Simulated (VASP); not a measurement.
The system is PmTe.

```xyz
2
Lattice="3.7629 0.0000 0.0000 0.0000 3.7629 0.0000 0.0000 0.0000 3.7629" Properties=species:S:1:pos:R:3 pbc="T T T"
Pm    0.0000    0.0000    0.0000
Te    1.8815    1.8815    1.8815
```

The cell comes from a database or a generator and needn't be the stable form of this composition.

Base run:

| Quantity | Value |
| --- | --- |
| Program | VASP 6.6.1 |
| Functional | LDA |
| Potentials or basis | VASP PAW PBE potentials, release 64 (Pm, Te) |
| Cutoff | 520 eV |
| k mesh | 5 × 5 × 5 |
| Occupations | gaussian, width 0.05 eV |
| Spin | collinear spin, random start |
| Starting moments | [-3.06, 0.0] μB |
| Hubbard terms | Pm f U = 2 eV |

Its results: pressure 3.3 GPa; net moment -4.87 μB per cell; site moments Pm -4.57; Te +0.06 μB.

Problem. The run is repeated on the same cell with these changes: hubbard terms from Pm f U = 2 eV to Pm f U = 3 eV; moments at the start from [-3.06, 0.0] to [-2.09, 0.0]. What comes out?

Solution. Pressure 3.9 GPa; net moment -4.87 μB per cell; site moments Pm -4.58; Te +0.05 μB.

Caveats: the magnetic or orbital state may not be the lowest; the PAW data sets were made with another functional, which shifts forces and pressure a little; the U is typed as a test and isn't derived for this compound.

Timing: of two timed runs behind this (LDA+U single point; inputs of 2 atoms), the shorter needed 38 s of wall time and the longer 46 s, on one MPI rank of Intel Xeon Platinum 8375C (Ice Lake). Launch command: `mpirun -np 1 vasp_std > vasp.out`. The hosts were shared, so the times are rough.

A closer look at the VASP input:

The output of one of the VASP runs behind these results (PmTe, LDA+U, 5×5×5 mesh) holds a warning:

```
Your highest band is occupied at some k-points! Unless you are
performing a calculation for an insulator or semiconductor, without
unoccupied bands, you have included TOO FEW BANDS!! Please increase
the parameter NBANDS in file INCAR to ensure that the highest band
is unoccupied at all k-points. It is always recommended to include
a few unoccupied bands to accelerate the convergence of
molecular-dynamics runs (even for insulators or semiconductors),
since the presence of unoccupied bands improves wavefunction
prediction and helps to suppress 'band-crossings'.
```

With 15 bands the highest one wasn't always empty. A run without an empty band can't tell whether further states should be occupied, and if they should, its results are off.

So the calculation was run again with this line in the INCAR, all else as before:

```
NBANDS = 21
```

The warning no longer appears.

|  | first run | second run |
| --- | --- | --- |
| pressure (GPa) | 3.94 | 3.78 |
| size of the cell's net moment (μB) | 4.87 | 4.87 |

Here the values hardly move, which could only be known by checking.

Both runs used VASP 6.6.1, the later one in a build with local bug fixes. The second took 32 s on one core of an Intel Xeon Platinum 8375C, on a shared host.
